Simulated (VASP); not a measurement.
Crystal: Os.

```
CELL_PARAMETERS angstrom
2.70474 0.00000 0.00000
-1.35237 2.34237 0.00000
0.00000 0.00000 8.83367
ATOMIC_POSITIONS crystal
Os 0.00000 0.00000 0.00000
Os 0.00000 0.00000 0.50000
Os 0.33333 0.66667 0.25000
Os 0.66667 0.33333 0.75000
```

```yaml
Program: VASP 6.6.1
Task: relaxation of cell and atoms
Functional: RPBE
Potentials_or_basis: VASP PAW PBE potentials, release 64 (Os)
Cutoff: 600 eV
k_mesh: 13 × 13 × 4
Occupations: fermi-dirac, width 0.1 eV
Spin: no spin polarisation
```

At the start: pressure 14.2 GPa; volume 13.99 Å³/atom.

Task: Where does the relaxation end?

Result: Over 6 steps the energy falls by 25.6 meV/atom and the volume is 14.48 Å³/atom (+3.5 %); space group P6_3/mmc (No. 194, to 0.1 Å) before and after.

The path:
| step | energy change (eV) | largest force (eV/Å) | pressure (GPa) | volume (Å³) |
| --- | --- | --- | --- | --- |
| 1 | 0.0000 | 0.0000 | 14.24 | 55.97 |
| 2 | 1.1018 | 0.0000 | -37.59 | 66.62 |
| 3 | -0.0965 | 0.0000 | -1.72 | 58.16 |
| 4 | -0.0970 | 0.0000 | -0.83 | 58.02 |
| 5 | -0.0957 | 0.0000 | 1.02 | 57.77 |
| 6 | -0.1025 | 0.0000 | -0.01 | 57.91 |

Final structure:
```cif
data_structure
_symmetry_space_group_name_H-M 'P 1'
_symmetry_Int_Tables_number 1
_cell_length_a 2.7515
_cell_length_b 2.7515
_cell_length_c 8.8318
_cell_angle_alpha 90.000
_cell_angle_beta 90.000
_cell_angle_gamma 120.000
_cell_volume 57.91
loop_
_atom_site_label
_atom_site_type_symbol
_atom_site_fract_x
_atom_site_fract_y
_atom_site_fract_z
_atom_site_occupancy
Os1 Os 0.00000 0.00000 0.00000 1
Os2 Os 0.00000 0.00000 0.50000 1
Os3 Os 0.33333 0.66667 0.25000 1
Os4 Os 0.66667 0.33333 0.75000 1
```

Caveat: the highest band isn't always empty, so the run may have too few bands; the PAW data sets were made with another functional, which shifts forces and pressure a little.

The RPBE cell relaxation behind this (4 atoms in its input) took 4.5 min of wall time on one MPI rank of Intel Xeon Platinum 8259CL (Skylake/Cascade Lake). Command: `mpirun -np 1 vasp_std > vasp.out`. The host was shared, so the time is rough.

A second look at the settings:

There is a warning in the output of the VASP run above:

```
Your highest band is occupied at some k-points! Unless you are
performing a calculation for an insulator or semiconductor, without
unoccupied bands, you have included TOO FEW BANDS!! Please increase
the parameter NBANDS in file INCAR to ensure that the highest band
is unoccupied at all k-points. It is always recommended to include
a few unoccupied bands to accelerate the convergence of
molecular-dynamics runs (even for insulators or semiconductors),
since the presence of unoccupied bands improves wavefunction
prediction and helps to suppress 'band-crossings'.
```

With 20 bands the highest one wasn't always empty. A run without an empty band can't tell whether further states should be occupied, and if they should, its results are off.

So the calculation was run again with this line in the INCAR, all else as before:

```
NBANDS = 28
```

The warning no longer appears.

|  | first run | second run |
| --- | --- | --- |
| relaxed volume per atom (Å³) | 14.48 | 14.48 |
| relaxed length of the first cell vector (Å) | 2.752 | 2.751 |
| relaxed length of the third cell vector (Å) | 8.832 | 8.832 |

Here the values hardly move, which could only be known by checking.

Both runs used VASP 6.6.1, the later one in a build with local bug fixes. The second took 194 s on one core of an Intel Xeon 6975P-C, on a shared host.
